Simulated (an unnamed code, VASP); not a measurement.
# Te2W: VASP beside the unnamed code, part 2 of 2

Wanted: the spread between two codes on one cell, functional and k mesh. The cell is taken from a series of runs on this material, whose earlier steps may have relaxed, scaled, displaced or heated it; both programs get it as it stands.

VASP 6.6.1 and the unnamed code.

So far: The structure; the unnamed code: zone-centre phonons, PBEsol.

## 3. VASP: zone-centre phonons, PBEsol

Level of this step: PBEsol, no spin polarisation; plane waves and PAW (W, Te) (VASP).

The same cell, functional and mesh now go to VASP, with its own data sets.

Lines of VASP's logs that name or quote its potential files are left out.

INCAR

```
SYSTEM = Te2W
PREC = Accurate
ENCUT = 600
EDIFF = 1E-08
NELM = 120
ISMEAR = 0
SIGMA = 0.01
LREAL = .FALSE.
ALGO = Normal
GGA = PS
NBANDS = 15
LASPH = .TRUE.
LORBIT = 11
LWAVE = .FALSE.
LCHARG = .FALSE.
ISIF = 2
LDIPOL = .TRUE.
IDIPOL = 3
DIPOL = 0.5 0.5 0.323
LVHAR = .TRUE.
IBRION = 8
GGA_COMPAT = .FALSE.
EFERMI = MIDGAP
NELMDL = -8
KPAR = 2
```

POSCAR

```
Te2W
1.0
    3.4952615932      0.0000000000      0.0000000000
   -1.7476307966      3.0572551859      0.0000000000
    0.0000000000      0.0000000000     31.0000000000
W Te
1 2
Direct
    0.3338732056      0.6677464112      0.3225806452
    0.6663967305      0.3327934611      0.3807639002
    0.6663967305      0.3327934611      0.2643973902
```

KPOINTS

```
Automatic mesh
0
Gamma
9 9 1
0 0 0
```

The projector-augmented-wave data sets are W and Te (PBE family, release 64).

On the command line:

```bash
$ mpirun -np 2 vasp_std
```

Numbers of over 12 decimals in the logs are rounded to 6 here.

The log of the run:

```text
[banner, memory and clock lines left out]
running    2 mpi-ranks, on    1 nodes
 distrk:  each k-point on    1 cores,    2 groups
 distr:  one band on    1 cores,    1 groups

 POSCAR found type information on POSCAR W Te
 POSCAR found :  2 types and       3 ions
|                                                                             |
|               ----> ADVICE to this user running VASP <----                  |
|                                                                             |
|     You enforced a specific xc type in the INCAR file but a different       |
|     [... a line on the potential file left out ...]
|     I HOPE YOU KNOW WHAT YOU ARE DOING!                                     |
|                                                                             |

 LDA part: xc-table for (Slater+PW92), standard interpolation
 POSCAR, INCAR and KPOINTS ok, starting setup
 FFT: planning ... GRIDC
 FFT: planning ... GRID_SOFT
 FFT: planning ... GRID
 WAVECAR not read
 entering main loop
       N       E                     dE             d eps       ncg     rms          rms(c)
DAV:   1     0.122354329187E+03    0.12235E+03   -0.55778E+03   750   0.914E+02
DAV:   2    -0.692823117801E+01   -0.12928E+03   -0.11980E+03  1246   0.145E+02
DAV:   3    -0.214057690994E+02   -0.14478E+02   -0.14285E+02  1051   0.581E+01
[... 4 lines left out ...]
DAV:   8    -0.218732548569E+02   -0.15420E-06   -0.15406E-06  1138   0.444E-03    0.202E+01
DAV:   9    -0.213107985564E+02    0.56246E+00   -0.16080E+00  1069   0.763E+00    0.921E+00
DAV:  10    -0.212039824312E+02    0.10682E+00   -0.11492E+00   932   0.700E+00    0.408E+00
DAV:  11    -0.210935432325E+02    0.11044E+00   -0.20799E-01   932   0.353E+00    0.910E-01
DAV:  12    -0.210916248701E+02    0.19184E-02   -0.57188E-02   995   0.139E+00    0.408E-01
DAV:  13    -0.210902088416E+02    0.14160E-02   -0.41288E-03   981   0.451E-01    0.202E-01
DAV:  14    -0.210899502168E+02    0.25862E-03   -0.95841E-04   988   0.176E-01    0.119E-01
[...]
DAV:  23    -0.210906789132E+02   -0.37853E-05   -0.81613E-08   861   0.770E-04    0.867E-04
DAV:  24    -0.210906808295E+02   -0.19163E-05   -0.21149E-08   842   0.655E-04    0.469E-04
DAV:  25    -0.210906826057E+02   -0.17762E-05   -0.44749E-08   835   0.732E-04    0.797E-04
DAV:  26    -0.210906833387E+02   -0.73303E-06   -0.57754E-09   760   0.278E-04    0.360E-04
DAV:  27    -0.210906836074E+02   -0.26876E-06   -0.33715E-10   760   0.134E-04    0.154E-04
DAV:  28    -0.210906837565E+02   -0.14908E-06   -0.15648E-09   599   0.275E-04    0.204E-04
DAV:  29    -0.210906837914E+02   -0.34909E-07    0.58785E-10   683   0.161E-04    0.212E-04
DAV:  30    -0.210906837972E+02   -0.58006E-08    0.96110E-10   718   0.462E-05
   1 F= -.21090684E+02 E0= -.21090684E+02  d E =0.000000E+00
 Linear response reoptimize wavefunctions to high precision
DAV:   1    -0.210906838076E+02   -0.10321E-07    0.95979E-10   592   0.447E-05
DAV:   2    -0.210906838075E+02    0.20009E-10    0.10070E-09   732   0.141E-05
DAV:   3    -0.210906838075E+02    0.16371E-10    0.10144E-09   704   0.506E-06
 Linear response DOF=           6
 Linear response progress:
  Degree of freedom:   1/  6
       N       E                     dE             d eps       ncg     rms          rms(c)
RMM:   1    -0.118331341875E+00   -0.11833E+00   -0.95791E-02  2100   0.171E+00
RMM:   2    -0.115720347121E+00    0.26110E-02   -0.25142E-03  1879   0.274E-01    0.128E-01
RMM:   3    -0.115359750141E+00    0.36060E-03   -0.20689E-04  1910   0.774E-02    0.757E-02
RMM:   4    -0.115271124332E+00    0.88626E-04   -0.24336E-04  1869   0.897E-02    0.103E-02
RMM:   5    -0.115301290794E+00   -0.30166E-04   -0.36649E-06  2093   0.122E-02    0.338E-03
RMM:   6    -0.115307639338E+00   -0.63485E-05   -0.35060E-07  2090   0.332E-03    0.974E-04
RMM:   7    -0.115305336760E+00    0.23026E-05   -0.27834E-08  2174   0.896E-04    0.619E-04
RMM:   8    -0.115302745915E+00    0.25908E-05    0.55882E-09  2094   0.541E-04    0.109E-04
RMM:   9    -0.115302541863E+00    0.20405E-06    0.58682E-09  2238   0.114E-04    0.481E-05
RMM:  10    -0.115302609145E+00   -0.67283E-07   -0.73934E-09  2107   0.434E-05    0.122E-05
RMM:  11    -0.115302657829E+00   -0.48684E-07    0.11515E-09  2236   0.192E-05    0.312E-06
RMM:  12    -0.115302662268E+00   -0.44386E-08   -0.12031E-09  2110   0.761E-06    0.101E-06
 first order change of Fermi-energy   0.48438E-03
 force on displaced ion       1 direction 1 : -15.370  -0.011   0.000
 Linear response progress:
  Degree of freedom:   2/  6
       N       E                     dE             d eps       ncg     rms          rms(c)
RMM:   1    -0.118229874574E+00   -0.11823E+00   -0.96242E-02  1282   0.171E+00
RMM:   2    -0.115537775616E+00    0.26921E-02   -0.24910E-03  1148   0.271E-01    0.128E-01
RMM:   3    -0.115193483123E+00    0.34429E-03   -0.19727E-04  1157   0.757E-02    0.755E-02
RMM:   4    -0.115115058996E+00    0.78424E-04   -0.23472E-04  1146   0.879E-02    0.101E-02
[...]
RMM:   8    -0.142271849598E+00   -0.31272E-04   -0.19801E-06  1292   0.484E-03    0.150E-03
RMM:   9    -0.142281646540E+00   -0.97969E-05   -0.14786E-07  1321   0.189E-03    0.857E-04
RMM:  10    -0.142298477421E+00   -0.16831E-04   -0.29231E-07  1288   0.231E-03    0.484E-04
RMM:  11    -0.142301652011E+00   -0.31746E-05    0.14951E-07  1361   0.972E-04    0.367E-04
RMM:  12    -0.142306369705E+00   -0.47177E-05    0.20001E-08  1373   0.106E-03    0.124E-04
RMM:  13    -0.142305929426E+00    0.44028E-06    0.65510E-07  1406   0.441E-04    0.115E-04
RMM:  14    -0.142305351604E+00    0.57782E-06    0.69174E-07  1386   0.383E-04    0.426E-05
[...]
RMM:  18    -0.142303276744E+00    0.36238E-06   -0.46368E-07  1413   0.419E-05    0.420E-06
RMM:  19    -0.142303165485E+00    0.11126E-06   -0.24065E-07  1337   0.154E-05    0.268E-06
RMM:  20    -0.142303139297E+00    0.26188E-07   -0.23991E-08  1216   0.832E-06    0.880E-07
RMM:  21    -0.142303149864E+00   -0.10566E-07   -0.39594E-08  1022   0.229E-06    0.891E-07
RMM:  22    -0.142303186937E+00   -0.37073E-07   -0.35909E-09  1088   0.266E-06    0.555E-07
RMM:  23    -0.142303197641E+00   -0.10704E-07   -0.56845E-09   698   0.838E-07    0.319E-07
RMM:  24    -0.142303231762E+00   -0.34121E-07    0.68309E-11   984   0.177E-06    0.303E-07
RMM:  25    -0.142303232989E+00   -0.12267E-08    0.10211E-10   618   0.821E-07    0.204E-07
 first order change of Fermi-energy   0.48522E-01
 force on displaced ion       1 direction 3 :  -0.000  -0.000 -20.997
 Linear response progress:
  Degree of freedom:   4/  6
       N       E                     dE             d eps       ncg     rms          rms(c)
RMM:   1    -0.377369072120E-01   -0.37737E-01    0.22519E-02  2944   0.104E+00
RMM:   2    -0.372333287863E-01    0.50358E-03   -0.15011E-03  2040   0.266E-01    0.738E-02
RMM:   3    -0.372377866434E-01   -0.44579E-05   -0.82698E-05  2016   0.560E-02    0.443E-02
RMM:   4    -0.372393846623E-01   -0.15980E-05   -0.14530E-05  2098   0.231E-02    0.130E-02
RMM:   5    -0.372370876035E-01    0.22971E-05   -0.13540E-06  2204   0.695E-03    0.290E-03
RMM:   6    -0.372245477224E-01    0.12540E-04   -0.21126E-07  2120   0.305E-03    0.608E-04
RMM:   7    -0.372242693201E-01    0.27840E-06    0.10741E-07  2253   0.532E-04    0.558E-04
RMM:   8    -0.372242401733E-01    0.29147E-07    0.84632E-08  2189   0.237E-04    0.582E-05
RMM:   9    -0.372241367966E-01    0.10338E-06    0.38125E-08  2275   0.687E-05    0.190E-05
RMM:  10    -0.372240961160E-01    0.40681E-07    0.11267E-08  2233   0.236E-05    0.111E-05
RMM:  11    -0.372240459314E-01    0.50185E-07   -0.37118E-09  2166   0.138E-05    0.275E-06
RMM:  12    -0.372240407055E-01    0.52259E-08   -0.10910E-08  2269   0.443E-06    0.992E-07
 first order change of Fermi-energy  -0.17062E-03
 force on displaced ion       2 direction 1 :  -7.321  -0.004   0.000
 Linear response progress:
  Degree of freedom:   5/  6
       N       E                     dE             d eps       ncg     rms          rms(c)
RMM:   1    -0.380226938634E-01   -0.38023E-01    0.23326E-02  1769   0.105E+00
RMM:   2    -0.375130309868E-01    0.50966E-03   -0.15542E-03  1241   0.269E-01    0.744E-02
RMM:   3    -0.375173924203E-01   -0.43614E-05   -0.83023E-05  1219   0.570E-02    0.448E-02
RMM:   4    -0.375201448732E-01   -0.27525E-05   -0.12410E-05  1274   0.235E-02    0.132E-02
RMM:   5    -0.375185685964E-01    0.15763E-05   -0.11659E-06  1347   0.723E-03    0.307E-03
RMM:   6    -0.375090758506E-01    0.94927E-05   -0.27384E-07  1285   0.313E-03    0.146E-03
RMM:   7    -0.375056190082E-01    0.34568E-05   -0.32872E-07  1303   0.120E-03    0.567E-04
RMM:   8    -0.375054842362E-01    0.13477E-06   -0.17954E-08  1375   0.276E-04    0.353E-04
RMM:   9    -0.375054111271E-01    0.73109E-07   -0.43981E-09  1317   0.132E-04    0.677E-05
RMM:  10    -0.375053441286E-01    0.66998E-07    0.46413E-09  1398   0.356E-05    0.171E-05
RMM:  11    -0.375052889002E-01    0.55228E-07   -0.14562E-09  1296   0.144E-05    0.380E-06
RMM:  12    -0.375052837135E-01    0.51868E-08   -0.70448E-09  1363   0.502E-06    0.137E-06
 first order change of Fermi-energy  -0.39816E-02
 force on displaced ion       2 direction 2 :   0.000  -7.268   0.101
 Linear response progress:
  Degree of freedom:   6/  6
       N       E                     dE             d eps       ncg     rms          rms(c)
RMM:   1    -0.110079103722E+00   -0.11008E+00    0.55003E-02  2188   0.164E+00
RMM:   2    -0.849986664380E-01    0.25080E-01   -0.80722E-03  1264   0.620E-01    0.298E-01
RMM:   3    -0.800081274356E-01    0.49905E-02   -0.18620E-02  1386   0.440E-01    0.220E-01
[... 15 lines left out ...]
RMM:  19    -0.793397002497E-01    0.22261E-06   -0.32589E-07  1401   0.302E-05    0.781E-06
RMM:  20    -0.793394806694E-01    0.21958E-06   -0.66444E-08  1370   0.245E-05    0.409E-06
RMM:  21    -0.793394819164E-01   -0.12469E-08   -0.50267E-08  1222   0.724E-06    0.252E-06
 first order change of Fermi-energy   0.14023E+01
 force on displaced ion       2 direction 3 :   0.000   0.104 -14.965
 Linear response finished
```

OUTCAR, selected parts (step 3):

```text
ion  position               nearest neighbor table
   1  0.334  0.668  0.323-   3 2.71   2 2.71   3 2.71   2 2.71   3 2.72   2 2.72
   2  0.666  0.333  0.381-   1 2.71   1 2.71   1 2.72   3 3.61
   3  0.666  0.333  0.264-   1 2.71   1 2.71   1 2.72   2 3.61

  LATTYP: Found a base centered orthorhombic cell.
 ALAT       =     3.4952615932
 B/A-ratio  =     1.7493713156
 C/A-ratio  =     8.8691501833

 Subroutine GETGRP returns: Found  4 space group operations
 (whereof  2 operations were pure point group operations)

The static configuration has the point symmetry C_1h.
 The point group associated with its full space group is C_2v.

 Found     25 irreducible k-points:

   k-points           NKPTS =     25   k-points in BZ     NKDIM =     25   number of bands    NBANDS=     15

   dimension x,y,z NGX =    28 NGY =   28 NGZ =  250
   dimension x,y,z NGXF=    56 NGYF=   56 NGZF=  500

   ENCUT  =  600.0 eV  44.10 Ry    6.64 a.u.   6.98  7.03 61.91*2*pi/ulx,y,z

   NELECT =      18.0000    total number of electrons

 k-points in reciprocal lattice and weights: Automatic mesh
   0.00000000  0.00000000  0.00000000       0.012
   0.11111111  0.00000000  0.00000000       0.049
   0.22222222  0.00000000  0.00000000       0.049
   0.33333333  0.00000000  0.00000000       0.049
   0.44444444  0.00000000  0.00000000       0.049
   0.00000000  0.11111111  0.00000000       0.025
   0.11111111  0.11111111  0.00000000       0.049
   0.22222222  0.11111111  0.00000000       0.049
   0.33333333  0.11111111  0.00000000       0.049
[...]
0.00000000  0.44444444  0.00000000       0.025
   0.11111111  0.44444444  0.00000000       0.025

 dipolmoment           0.000000      0.000000      0.000000 electrons x Angstroem

 average (electrostatic) potential at core
       1 -47.3251       2 -96.0460       3 -96.0460

  Total       -0.2488757     -0.7804245     -0.1622766      0.0000000      0.0000000      0.0000000
  in kB       -1.2037049     -3.7745781     -0.7848622      0.0000000      0.0000000      0.0000000
  external PRESSURE =      -1.9210484 kB  Pullay stress =       0.0000000 kB

  energy-cutoff  :      600.00
  volume of cell :      331.26
      direct lattice vectors                 reciprocal lattice vectors
     3.495261593  0.000000000  0.000000000     0.286101619  0.163545393  0.000000000
    -1.747630797  3.057255186  0.000000000     0.000000000  0.327090785  0.000000000
     0.000000000  0.000000000 31.000000000     0.000000000  0.000000000  0.032258065

 POSITION                                       TOTAL-FORCE (eV/Angst)
 -----------------------------------------------------------------------------------
      0.00000      2.04147     10.00000         0.000000     -0.000888      0.000000
      1.74763      1.01743     11.80368        -0.000000      0.000444     -0.043465
      1.74763      1.01743      8.19632        -0.000000      0.000444      0.043465
 -----------------------------------------------------------------------------------
    total drift:                                0.000000     -0.000207      0.000005

 Eigenvectors and eigenvalues of the dynamical matrix
 ----------------------------------------------------

   1 f  =    7.518492 THz    47.240081 2PiTHz  250.789912 cm-1    31.093972 meV
             X         Y         Z           dx          dy          dz
      0.000000  2.041471 10.000000     0.000000   -0.000000   -0.705243
      1.747631  1.017435 11.803681    -0.000000   -0.005597    0.501283
      1.747631  1.017435  8.196319    -0.000000    0.005597    0.501283

   2 f  =    5.928731 THz    37.251316 2PiTHz  197.761180 cm-1    24.519250 meV
             X         Y         Z           dx          dy          dz
      0.000000  2.041471 10.000000    -0.762424   -0.000000   -0.000000
      1.747631  1.017435 11.803681     0.457553    0.000000   -0.000000
      1.747631  1.017435  8.196319     0.457553    0.000000    0.000000

   3 f  =    5.901543 THz    37.080488 2PiTHz  196.854286 cm-1    24.406810 meV
             X         Y         Z           dx          dy          dz
      0.000000  2.041471 10.000000    -0.000000    0.761618    0.000000
      1.747631  1.017435 11.803681     0.000000   -0.457021    0.033173
      1.747631  1.017435  8.196319     0.000000   -0.457021   -0.033173

   4 f  =    5.395033 THz    33.897993 2PiTHz  179.958935 cm-1    22.312054 meV
             X         Y         Z           dx          dy          dz
      0.000000  2.041471 10.000000    -0.000000   -0.035703   -0.000000
      1.747631  1.017435 11.803681     0.000000    0.021519    0.706328
      1.747631  1.017435  8.196319    -0.000000    0.021519   -0.706328

   5 f  =    3.650697 THz    22.938007 2PiTHz  121.774151 cm-1    15.098064 meV
             X         Y         Z           dx          dy          dz
      0.000000  2.041471 10.000000     0.000000   -0.000000   -0.000000
      1.747631  1.017435 11.803681     0.707107    0.000000    0.000000
      1.747631  1.017435  8.196319    -0.707107   -0.000000    0.000000

   6 f  =    3.641769 THz    22.881910 2PiTHz  121.476339 cm-1    15.061140 meV
             X         Y         Z           dx          dy          dz
      0.000000  2.041471 10.000000    -0.000000   -0.000000   -0.004022
      1.747631  1.017435 11.803681    -0.000000    0.707083    0.005066
      1.747631  1.017435  8.196319     0.000000   -0.707083    0.005066

   7 f/i=    0.000208 THz     0.001309 2PiTHz    0.006948 cm-1     0.000861 meV
             X         Y         Z           dx          dy          dz
      0.000000  2.041471 10.000000     0.647078    0.000000   -0.000000
      1.747631  1.017435 11.803681     0.539115    0.000000   -0.000000
      1.747631  1.017435  8.196319     0.539115    0.000000    0.000000

   8 f/i=    0.000739 THz     0.004641 2PiTHz    0.024637 cm-1     0.003055 meV
             X         Y         Z           dx          dy          dz
      0.000000  2.041471 10.000000    -0.000000    0.647042   -0.000000
      1.747631  1.017435 11.803681    -0.000000    0.539137   -0.000072
      1.747631  1.017435  8.196319    -0.000000    0.539137    0.000072

   9 f/i=    0.634761 THz     3.988324 2PiTHz   21.173364 cm-1     2.625161 meV
             X         Y         Z           dx          dy          dz
      0.000000  2.041471 10.000000     0.000000    0.000000    0.708954
      1.747631  1.017435 11.803681     0.000000   -0.001557    0.498688
      1.747631  1.017435  8.196319     0.000000    0.001557    0.498688

 ELASTIC MODULI CONTR FROM IONIC RELAXATION (kBar)
 Direction    XX          YY          ZZ          XY          YZ          ZX
 --------------------------------------------------------------------------------
 XX         -87.2447    -58.4278   -185.4193      0.0000      0.0000      0.0000
 YY         -58.4278    -89.0664   -188.3938      0.0000      0.0000      0.0000
 ZZ        -185.4193   -188.3938   -476.6515      0.0000      0.0000      0.0000
 XY           0.0000      0.0000      0.0000    -11.2917     -0.0000      0.0000
 YZ           0.0000      0.0000      0.0000     -0.0000   -220.6545      0.0000
 ZX           0.0000      0.0000      0.0000      0.0000      0.0000   -186.1815
 --------------------------------------------------------------------------------

 vacuum level on the upper side and lower side of the slab         2.667         2.667
```

This run has no spin polarisation, so a moment on W, if there is one, isn't seen. The gap is read on the k-mesh alone, so it is an upper bound where the band edges lie off the mesh. The data set W keeps the semicore shell frozen, which is cheaper and a little less accurate.

## 4. Comparison

Known differences besides the potentials themselves: fixed occupations in the unnamed code, narrow Gaussian smearing in VASP; the unnamed code cuts the interaction across the vacuum, VASP repeats the sheet with a dipole correction (LDIPOL); the data sets hold 46 valence electrons in the unnamed code (on its PAW soft_1 files) and 18 in VASP; the cutoff is 420 eV in the unnamed code and 600 eV in VASP; the unnamed code makes its cores anew for this functional, VASP keeps those of its PBE data sets. Total energies have different zeros and are not compared.

Compared:

```tsv
quantity	unnamed code	VASP	difference
frequency 1 of the sorted lists (cm⁻¹)	0.0	-21.2	+21.2
```

That frequency is where the two lists differ most. Here are all the zone-centre modes by rising frequency (cm⁻¹; imaginary ones negative). Three are rigid translations and should lie at zero:

```tsv
program	modes
unnamed code	0.0, 0.0, 0.0, 121.7, 122.0, 178.7, 197.4, 198.3, 246.5
VASP	-21.2, 0.0, 0.0, 121.5, 121.8, 180.0, 196.9, 197.8, 250.8
```

Not compared: the zone-centre modes one by one (VASP has an acoustic mode far from zero). Where the cell holds vacuum, a pressure given here is an average over it and none of the material.

## 5. Summary of results

| Item | Value |
| --- | --- |
| difference in frequency 1 of the sorted lists (zone-centre phonons, PBEsol) | 21 cm⁻¹ |

**Reading.** The difference in frequency 1 of the sorted lists is 21 cm⁻¹ (zone-centre phonons, PBEsol). The data sets hold unlike numbers of valence electrons (46 in the unnamed code and 18 in VASP), so part of the differences may come from the potentials. What causes the difference of the zone-centre phonons, PBEsol pair stays open here. How closely two codes agree says nothing of how well the functional describes the real material.

## Going back: the dipole correction in a response run

The input of VASP's phonon run in step 3 combines linear response (IBRION = 8) with the dipole correction (LDIPOL). VASP doesn't warn of that, but in this version the combination can spoil the modes that move atoms along the normal. The modes show it: a free slab can be moved in any direction at no cost, so three of them must be zero, yet only two lie within 10 cm⁻¹ of zero.

The rerun leaves the dipole correction out. Changes to INCAR:

```diff
-LDIPOL = .TRUE.
-IDIPOL = 3
-DIPOL = 0.5 0.5 0.323
-LVHAR = .TRUE.
-KPAR = 2
+KPAR = 8
```

KPAR shares the k points among the ranks. The runs side by side:

| run | LDIPOL |
| --- | --- |
| first run | on |
| rerun | off |
| finite displacements | on |

The modes in cm⁻¹, with imaginary ones negative and each column sorted, so that a row need not be the same vibration throughout:

| no. | first run | rerun | finite displacements | unnamed code, unchanged |
| --- | --- | --- | --- | --- |
| 1 | -21.2 | 0.0 | 0.0 | 0.0 |
| 2 | 0.0 | 0.0 | 0.0 | 0.0 |
| 3 | 0.0 | 0.0 | 0.0 | 0.0 |
| 4 | 121.5 | 121.5 | 121.4 | 121.7 |
| 5 | 121.8 | 121.8 | 121.8 | 122.0 |
| 6 | 180.0 | 179.9 | 179.9 | 178.7 |
| 7 | 196.9 | 196.9 | 196.8 | 197.4 |
| 8 | 197.8 | 197.8 | 197.8 | 198.3 |
| 9 | 250.8 | 246.1 | 246.2 | 246.5 |

Finite displacements (IBRION = 6) are an independent check, and do work with the dipole correction. Row by row, the rerun and that check differ by at most 0.1 cm⁻¹. The first run was on 2 MPI ranks of Intel Xeon Platinum 8375C at 2.90GHz (Ice Lake), shared host. The new runs used another build of VASP 6.6.1, on 8 MPI ranks of AMD EPYC (Zen 4) in a virtual machine, shared host.

Row by row, the first run and the rerun differ most at no. 1 (-21.2 against 0.0 cm⁻¹). Row by row, the rerun and the unnamed code differ by at most 1.3 cm⁻¹. The new values replace the first ones. The other numbers above are still those of the first settings.

[Lines on the potential files, build, host, timing and source positions are cut from VASP's logs without a mark.]

[Logs are printed without paths, hosts, clocks, repeated set-up lines and the standing remarks that a program may print on its own settings, such as how far it seeks lower states.]

[Hosts, paths, dates, database ids (printed as entryN), source tags and the programs' standing remarks are cut or masked in the printed files.]

[VASP runs that did not converge can be left out without a line of their own.]
